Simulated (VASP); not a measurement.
# Cs2AgBiBr6: formation energy of a vacancy on the Ag site, part 3 of 9

Wanted: what a vacancy on the Ag site costs in Cs2AgBiBr6 and how the lattice relaxes round it. The start is a cell from a database of measured crystal structures.

VASP 6.6.1, plane waves and PAW; the level of theory is named at each step.

So far. Step 2 (Relaxing the host crystal): The run ended after 3 ionic steps, 0.117 eV below its first step, once forces and stress met EDIFFG = -0.03. Step 3 (Relax the host again, on a new basis): The run ended after 2 ionic steps, 0.000 eV below its first step, once forces and stress met EDIFFG = -0.03. The relaxed cell has a = 11.461 Å (conventional setting).

### 4. The host's dielectric tensor, for the charge correction

Level of this step: PBE; plane waves and PAW (Bi, Cs_sv, Ag, Br) (VASP).

Charged cells interact with their images through the host's screening, so the correction needs its dielectric constant.

The input, INCAR:

```
SYSTEM = Cs2AgBiBr6
PREC = Accurate
ENCUT = 300
EDIFF = 1E-08
NELM = 120
ISMEAR = 0
SIGMA = 0.05
LREAL = .FALSE.
ALGO = Normal
GGA = PE
NBANDS = 48
LWAVE = .FALSE.
LCHARG = .FALSE.
KPAR = 4
LEPSILON = .TRUE.
IBRION = 8
NSW = 1
```

The input, POSCAR:

```
Cs2AgBiBr6
1.0
    0.0000000000      5.7306998317      5.7306998317
    5.7306998317      0.0000000000      5.7306998317
    5.7306998317      5.7306998317      0.0000000000
Bi Cs Ag Br
1 2 1 6
Direct
    0.0000000000      0.0000000000      0.0000000000
    0.7500000000      0.7500000000      0.7500000000
    0.2500000000      0.2500000000      0.2500000000
    0.5000000000      0.5000000000      0.5000000000
    0.7483510898      0.7483510898      0.2516489102
    0.2516489102      0.2516489102      0.7483510898
    0.7483510898      0.2516489102      0.2516489102
    0.7483510898      0.2516489102      0.7483510898
    0.2516489102      0.7483510898      0.7483510898
    0.2516489102      0.7483510898      0.2516489102
```

The input, KPOINTS:

```
Automatic mesh
0
Gamma
4 4 4
0 0 0
```

Potentials, in the order of the species: Bi, Cs_sv, Ag and Br (PBE family, release 64).

The run is started by

```sh
> mpirun -np 4 vasp_std
```

What it wrote:

```text
[banner, memory and clock lines left out]
running    4 mpi-ranks, on    1 nodes
 distrk:  each k-point on    1 cores,    4 groups
 distr:  one band on    1 cores,    1 groups

 POSCAR found type information on POSCAR BiCsAgBr
 POSCAR found :  4 types and      10 ions
 LDA part: xc-table for (Slater+PW92), standard interpolation
 POSCAR, INCAR and KPOINTS ok, starting setup
 FFT: planning ... GRIDC
 FFT: planning ... GRID_SOFT
 FFT: planning ... GRID
 WAVECAR not read
 entering main loop
       N       E                     dE             d eps       ncg     rms          rms(c)
DAV:   1     0.418159825924E+03    0.41816E+03   -0.22992E+04   768   0.849E+02
DAV:   2     0.466054693346E+01   -0.41350E+03   -0.40394E+03  1040   0.200E+02
DAV:   3    -0.305502993068E+02   -0.35211E+02   -0.35072E+02   896   0.664E+01
DAV:   4    -0.310808564143E+02   -0.53056E+00   -0.52972E+00   976   0.926E+00
DAV:   5    -0.310888457526E+02   -0.79893E-02   -0.79871E-02   976   0.105E+00    0.781E+00
DAV:   6    -0.296953814654E+02    0.13935E+01   -0.22921E+00   904   0.785E+00    0.507E+00
DAV:   7    -0.296068839573E+02    0.88498E-01   -0.12042E+00   912   0.384E+00    0.254E+00
DAV:   8    -0.296147318783E+02   -0.78479E-02   -0.11314E-01   912   0.124E+00    0.799E-01
DAV:   9    -0.296177991314E+02   -0.30673E-02   -0.10753E-02   928   0.543E-01    0.193E-01
DAV:  10    -0.296186578083E+02   -0.85868E-03   -0.17448E-03   920   0.163E-01    0.112E-01
DAV:  11    -0.296189059860E+02   -0.24818E-03   -0.49326E-04   952   0.101E-01    0.218E-02
DAV:  12    -0.296189107173E+02   -0.47313E-05   -0.57846E-05   888   0.358E-02    0.168E-02
DAV:  13    -0.296189121321E+02   -0.14149E-05   -0.64650E-06   920   0.908E-03    0.887E-03
DAV:  14    -0.296189152960E+02   -0.31638E-05   -0.27988E-06   960   0.735E-03    0.391E-03
DAV:  15    -0.296189161365E+02   -0.84051E-06   -0.13349E-06   920   0.451E-03    0.765E-04
DAV:  16    -0.296189161815E+02   -0.44953E-07   -0.38490E-08   880   0.842E-04    0.353E-04
DAV:  17    -0.296189162083E+02   -0.26857E-07   -0.52661E-09   568   0.340E-04    0.168E-04
DAV:  18    -0.296189162169E+02   -0.85884E-08   -0.37035E-09   576   0.210E-04
   1 F= -.29618916E+02 E0= -.29618916E+02  d E =-.665046E-14
 Linear response reoptimize wavefunctions to high precision
DAV:   1    -0.296189162061E+02    0.10804E-07   -0.58563E-10   576   0.888E-05
DAV:   2    -0.296189162062E+02   -0.99135E-10   -0.12818E-10   576   0.291E-05
 Linear response G [H, r] |phi>, progress :
  Direction:   1
       N       E                     dE             d eps       ncg     rms
RMM:   1    -0.357432637267E+03   -0.35743E+03    0.28918E+02  1682   0.945E+01
RMM:   2    -0.327759683498E+03    0.29673E+02   -0.24683E+01  1267   0.181E+01
RMM:   3    -0.328230246986E+03   -0.47056E+00   -0.63447E-01  1297   0.251E+00
RMM:   4    -0.328248263053E+03   -0.18016E-01   -0.25207E-02  1338   0.504E-01
RMM:   5    -0.328249147047E+03   -0.88399E-03   -0.13083E-03  1367   0.115E-01
RMM:   6    -0.328249196730E+03   -0.49682E-04    0.19675E-04  1457   0.340E-02
RMM:   7    -0.328249208729E+03   -0.12000E-04   -0.87696E-05  1546   0.189E-02
RMM:   8    -0.328249226200E+03   -0.17471E-04   -0.26039E-03  1613   0.159E-02
RMM:   9    -0.328249231324E+03   -0.51237E-05   -0.35781E-03  1649   0.154E-02
RMM:  10    -0.328249278771E+03   -0.47447E-04   -0.36994E-03  1663   0.153E-02
RMM:  11    -0.328249240201E+03    0.38570E-04   -0.35658E-03  1700   0.153E-02
 Linear response G [H, r] |phi>, progress :
  Direction:   2
       N       E                     dE             d eps       ncg     rms
RMM:   1    -0.359943312304E+03   -0.35994E+03    0.26985E+02  1650   0.944E+01
RMM:   2    -0.326906132874E+03    0.33037E+02   -0.25082E+01  1269   0.182E+01
RMM:   3    -0.327374320042E+03   -0.46819E+00   -0.64174E-01  1296   0.251E+00
RMM:   4    -0.327392715086E+03   -0.18395E-01   -0.28701E-02  1337   0.500E-01
RMM:   5    -0.327393550430E+03   -0.83534E-03   -0.41359E-03  1349   0.114E-01
RMM:   6    -0.327393581990E+03   -0.31560E-04   -0.23876E-03  1419   0.325E-02
RMM:   7    -0.327393580721E+03    0.12690E-05   -0.22692E-03  1484   0.170E-02
RMM:   8    -0.327393584334E+03   -0.36129E-05   -0.23896E-03  1529   0.138E-02
RMM:   9    -0.327393586416E+03   -0.20822E-05   -0.28332E-03  1542   0.132E-02
RMM:  10    -0.327393574906E+03    0.11510E-04   -0.33799E-03  1568   0.132E-02
RMM:  11    -0.327393564261E+03    0.10644E-04   -0.38085E-03  1593   0.132E-02
 Linear response G [H, r] |phi>, progress :
  Direction:   3
       N       E                     dE             d eps       ncg     rms
RMM:   1    -0.346417403911E+03   -0.34642E+03    0.37226E+02  1655   0.927E+01
RMM:   2    -0.319850624889E+03    0.26567E+02   -0.24064E+01  1269   0.177E+01
RMM:   3    -0.320270858652E+03   -0.42023E+00   -0.57943E-01  1283   0.236E+00
RMM:   4    -0.320285519777E+03   -0.14661E-01   -0.24588E-02  1329   0.475E-01
RMM:   5    -0.320286239220E+03   -0.71944E-03   -0.20437E-03  1344   0.104E-01
RMM:   6    -0.320286271261E+03   -0.32042E-04   -0.62512E-04  1411   0.292E-02
RMM:   7    -0.320286267076E+03    0.41850E-05   -0.44535E-04  1504   0.149E-02
RMM:   8    -0.320286269871E+03   -0.27949E-05   -0.33689E-04  1549   0.122E-02
RMM:   9    -0.320286274358E+03   -0.44870E-05   -0.53088E-04  1567   0.118E-02
RMM:  10    -0.320286266157E+03    0.82007E-05    0.30742E-04  1603   0.117E-02
RMM:  11    -0.320286265597E+03    0.56048E-06   -0.15163E-04  1633   0.117E-02
 Linear response to external field (no local field effect), progress :
  Direction:   1
       N       E                     dE             d eps       ncg     rms          rms(c)
RMM:   1    -0.454834367384E+01   -0.45483E+01   -0.22597E+01  1447   0.487E+00
RMM:   2    -0.483318470156E+01   -0.28484E+00   -0.17052E-01  1300   0.983E-01
RMM:   3    -0.484094647228E+01   -0.77618E-02   -0.75039E-03  1312   0.143E-01
RMM:   4    -0.484130834320E+01   -0.36187E-03   -0.53628E-04  1340   0.295E-02
RMM:   5    -0.484133304906E+01   -0.24706E-04   -0.40406E-05  1321   0.700E-03
RMM:   6    -0.484133466264E+01   -0.16136E-05   -0.42483E-06  1301   0.225E-03
RMM:   7    -0.484133480777E+01   -0.14513E-06   -0.11423E-06  1182   0.127E-03
RMM:   8    -0.484133481678E+01   -0.90117E-08   -0.11498E-06  1097   0.108E-03
RMM:   9    -0.484133484237E+01   -0.25590E-07   -0.36215E-06  1028   0.105E-03
RMM:  10    -0.484133481560E+01    0.26772E-07   -0.63676E-06  1022   0.105E-03
RMM:  11    -0.484133483708E+01   -0.21480E-07    0.32379E-06  1011   0.104E-03
 change of polarisation eV/A/(eV/A) component  1 :     9.683     0.831    -0.222
 dielectric tensor                  component  1 :     5.655     0.399    -0.107
[...]
change of polarisation eV/A/(eV/A) component  3 :     0.433     0.246     8.240
 dielectric tensor                  component  3 :     0.208     0.118     4.961
 Linear response DOF=           5
 Linear response progress:
  Degree of freedom:   1/  5
       N       E                     dE             d eps       ncg     rms          rms(c)
RMM:   1    -0.324703719454E-01   -0.32470E-01    0.62689E-03  2854   0.430E-01
RMM:   2    -0.304028285506E-01    0.20675E-02   -0.21454E-03  2052   0.116E-01    0.121E-01
RMM:   3    -0.296288227425E-01    0.77401E-03   -0.56657E-04  2097   0.564E-02    0.729E-02
RMM:   4    -0.291808557846E-01    0.44797E-03   -0.23585E-04  2122   0.363E-02    0.357E-02
RMM:   5    -0.289791066267E-01    0.20175E-03   -0.75354E-05  2068   0.263E-02    0.909E-03
RMM:   6    -0.289948696868E-01   -0.15763E-04   -0.26184E-07  2148   0.443E-03    0.477E-03
RMM:   7    -0.290027491402E-01   -0.78795E-05   -0.15063E-06  1991   0.508E-03    0.971E-04
RMM:   8    -0.290036894567E-01   -0.94032E-06    0.36095E-07  2119   0.785E-04    0.550E-04
RMM:   9    -0.290054691839E-01   -0.17797E-05    0.23795E-07  1998   0.679E-04    0.107E-04
RMM:  10    -0.290053209738E-01    0.14821E-06    0.24739E-07  2207   0.122E-04    0.561E-05
RMM:  11    -0.290055031335E-01   -0.18216E-06    0.26669E-07  2075   0.123E-04    0.207E-05
RMM:  12    -0.290054732704E-01    0.29863E-07    0.47655E-07  2236   0.477E-05    0.876E-06
RMM:  13    -0.290054668475E-01    0.64229E-08    0.27236E-07  2244   0.430E-05    0.245E-06
RMM:  14    -0.290054614157E-01    0.54318E-08    0.31870E-07  2237   0.397E-05    0.119E-06
RMM:  15    -0.290054648765E-01   -0.34608E-08    0.19398E-07  2054   0.389E-05    0.289E-07
RMM:  16    -0.290054675714E-01   -0.26949E-08    0.13390E-07  1975   0.387E-05    0.161E-07
RMM:  17    -0.290054695746E-01   -0.20032E-08    0.11645E-07  1945   0.386E-05    0.127E-07
RMM:  18    -0.290054711532E-01   -0.15786E-08    0.10395E-07  1957   0.385E-05    0.421E-08
 first order change of Fermi-energy   0.10780E-04
 force on displaced ion       1 direction 1 :  -6.388   0.000   0.000
 Born effective charge ion    1 direction 1 :   4.762   0.000   0.000
 Linear response progress:
  Degree of freedom:   2/  5
       N       E                     dE             d eps       ncg     rms          rms(c)
RMM:   1    -0.192925009279E+00   -0.19293E+00    0.85030E-02  3721   0.748E-01
RMM:   2    -0.194419611919E+00   -0.14946E-02   -0.32712E-03  2676   0.142E-01    0.210E-02
RMM:   3    -0.194610138717E+00   -0.19053E-03   -0.74434E-05  2852   0.252E-02    0.878E-03
RMM:   4    -0.194668570301E+00   -0.58432E-04   -0.15272E-05  2947   0.110E-02    0.224E-03
RMM:   5    -0.194678722669E+00   -0.10152E-04   -0.80720E-07  2889   0.267E-03    0.831E-04
RMM:   6    -0.194678119447E+00    0.60322E-06   -0.83230E-08  3008   0.836E-04    0.425E-04
RMM:   7    -0.194673448333E+00    0.46711E-05   -0.26074E-08  2919   0.307E-04    0.603E-05
RMM:   8    -0.194673246006E+00    0.20233E-06   -0.21546E-08  2923   0.169E-04    0.224E-05
RMM:   9    -0.194673210046E+00    0.35960E-07   -0.21224E-08  2999   0.115E-04    0.969E-06
RMM:  10    -0.194673122698E+00    0.87348E-07   -0.21293E-08  2997   0.101E-04    0.825E-06
RMM:  11    -0.194673174687E+00   -0.51989E-07   -0.20790E-08  3115   0.950E-05    0.193E-06
RMM:  12    -0.194673169106E+00    0.55810E-08   -0.15326E-08  3108   0.907E-05    0.721E-07
 first order change of Fermi-energy   0.12247E-04
 force on displaced ion       2 direction 1 :  -0.379  -0.000  -0.000
 Born effective charge ion    2 direction 1 :   1.339   0.000   0.000
 Linear response progress:
  Degree of freedom:   3/  5
       N       E                     dE             d eps       ncg     rms          rms(c)
RMM:   1    -0.308686008574E+00   -0.30869E+00   -0.22080E-01  2073   0.180E+00
RMM:   2    -0.306261680175E+00    0.24243E-02   -0.27389E-03  1928   0.170E-01    0.569E-02
RMM:   3    -0.306139866337E+00    0.12181E-03   -0.66238E-05  1972   0.244E-02    0.417E-02
RMM:   4    -0.305969265807E+00    0.17060E-03   -0.20718E-05  2074   0.150E-02    0.521E-03
RMM:   5    -0.305974750252E+00   -0.54844E-05   -0.12290E-06  2132   0.316E-03    0.256E-03
RMM:   6    -0.305971677955E+00    0.30723E-05   -0.48047E-07  2073   0.224E-03    0.137E-03
RMM:   7    -0.305978784354E+00   -0.71064E-05   -0.11404E-07  2046   0.105E-03    0.313E-04
RMM:   8    -0.305979724655E+00   -0.94030E-06   -0.26969E-08  2144   0.248E-04    0.958E-05
RMM:   9    -0.305979219112E+00    0.50554E-06   -0.90408E-09  1994   0.154E-04    0.195E-05
RMM:  10    -0.305979267926E+00   -0.48814E-07   -0.77002E-09  2195   0.748E-05    0.151E-05
RMM:  11    -0.305979298681E+00   -0.30756E-07   -0.11515E-09  2209   0.622E-05    0.386E-06
RMM:  12    -0.305979307914E+00   -0.92328E-08   -0.17737E-08  2165   0.566E-05    0.902E-07
 first order change of Fermi-energy   0.40437E-05
 force on displaced ion       4 direction 1 :  -1.865  -0.000   0.000
 Born effective charge ion    4 direction 1 :   1.911   0.000   0.000
 Linear response progress:
  Degree of freedom:   4/  5
       N       E                     dE             d eps       ncg     rms          rms(c)
RMM:   1    -0.149270397758E+00   -0.14927E+00    0.64425E-02  4544   0.110E+00
RMM:   2    -0.148088661288E+00    0.11817E-02   -0.30824E-03  3593   0.156E-01    0.371E-02
RMM:   3    -0.148297127293E+00   -0.20847E-03   -0.12270E-04  3910   0.274E-02    0.224E-02
RMM:   4    -0.148567273429E+00   -0.27015E-03   -0.48305E-05  3869   0.183E-02    0.629E-03
RMM:   5    -0.148555412181E+00    0.11861E-04   -0.16733E-06  3922   0.391E-03    0.312E-03
RMM:   6    -0.148556451027E+00   -0.10388E-05   -0.23768E-07  3985   0.174E-03    0.672E-04
RMM:   7    -0.148559535526E+00   -0.30845E-05   -0.73318E-08  3668   0.650E-04    0.411E-04
RMM:   8    -0.148558204293E+00    0.13312E-05   -0.42609E-08  3826   0.506E-04    0.726E-05
RMM:   9    -0.148558417045E+00   -0.21275E-06   -0.29301E-08  3977   0.223E-04    0.500E-05
RMM:  10    -0.148558339583E+00    0.77462E-07   -0.37349E-08  4007   0.166E-04    0.901E-06
RMM:  11    -0.148558371951E+00   -0.32369E-07    0.28392E-08  4205   0.144E-04    0.477E-06
RMM:  12    -0.148558321425E+00    0.50527E-07    0.10891E-07  4378   0.142E-04    0.382E-06
RMM:  13    -0.148558332708E+00   -0.11283E-07   -0.14179E-07  4568   0.140E-04    0.656E-07
RMM:  14    -0.148558332918E+00   -0.21047E-09    0.56119E-08  4308   0.139E-04    0.527E-07
 first order change of Fermi-energy  -0.30662E-04
 force on displaced ion       5 direction 1 :  -0.544   0.000   0.001
 Born effective charge ion    5 direction 1 :  -0.758   0.000  -0.000
 Linear response progress:
  Degree of freedom:   5/  5
       N       E                     dE             d eps       ncg     rms          rms(c)
RMM:   1    -0.147106308084E+00   -0.14711E+00    0.99595E-02  2413   0.112E+00
RMM:   2    -0.146781437180E+00    0.32487E-03   -0.28706E-03  1957   0.156E-01    0.109E-01
RMM:   3    -0.146984987034E+00   -0.20355E-03   -0.38606E-04  2066   0.473E-02    0.624E-02
RMM:   4    -0.147206163032E+00   -0.22118E-03   -0.11818E-04  2055   0.258E-02    0.186E-02
RMM:   5    -0.147241605058E+00   -0.35442E-04   -0.75081E-06  2134   0.788E-03    0.498E-03
RMM:   6    -0.147242433077E+00   -0.82802E-06   -0.48066E-07  2146   0.283E-03    0.185E-03
RMM:   7    -0.147245348731E+00   -0.29157E-05   -0.48702E-07  2134   0.988E-04    0.610E-04
RMM:   8    -0.147245787788E+00   -0.43906E-06   -0.15242E-07  2117   0.520E-04    0.166E-04
RMM:   9    -0.147246336829E+00   -0.54904E-06   -0.16252E-07  2083   0.275E-04    0.744E-05
RMM:  10    -0.147246109798E+00    0.22703E-06   -0.12392E-07  2166   0.161E-04    0.172E-05
RMM:  11    -0.147246106969E+00    0.28291E-08   -0.36324E-07  2210   0.123E-04    0.845E-06
RMM:  12    -0.147246096969E+00    0.99999E-08    0.64270E-08  2314   0.118E-04    0.347E-06
 first order change of Fermi-energy  -0.62176E-01
 force on displaced ion       5 direction 3 :  -0.000   0.000  -4.391
 Born effective charge ion    5 direction 3 :   0.000   0.000  -3.193
 Born effective charges drift removed
 Linear response finished
```

Elapsed: 13 min, on 4 MPI ranks of Intel Xeon 6975P-C (Granite Rapids), shared host; peak memory 3.4 GiB; 52 min of CPU time.

(Part 3 of 9 ends here.)

[Lines on the potential files, build, host, timing and source positions are cut from VASP's logs without a mark.]

[Logs are printed without paths, hosts, clocks, repeated set-up lines and the standing remarks that a program may print on its own settings, such as how far it seeks lower states.]

[Hosts, paths, dates, database ids (printed as entryN), source tags and the programs' standing remarks are cut or masked in the printed files.]

[In band tables of VASP the shares of atoms and orbitals are scaled to a sum of 1 inside the atoms' spheres.]

[Runs that stopped without an error message from VASP are left out.]
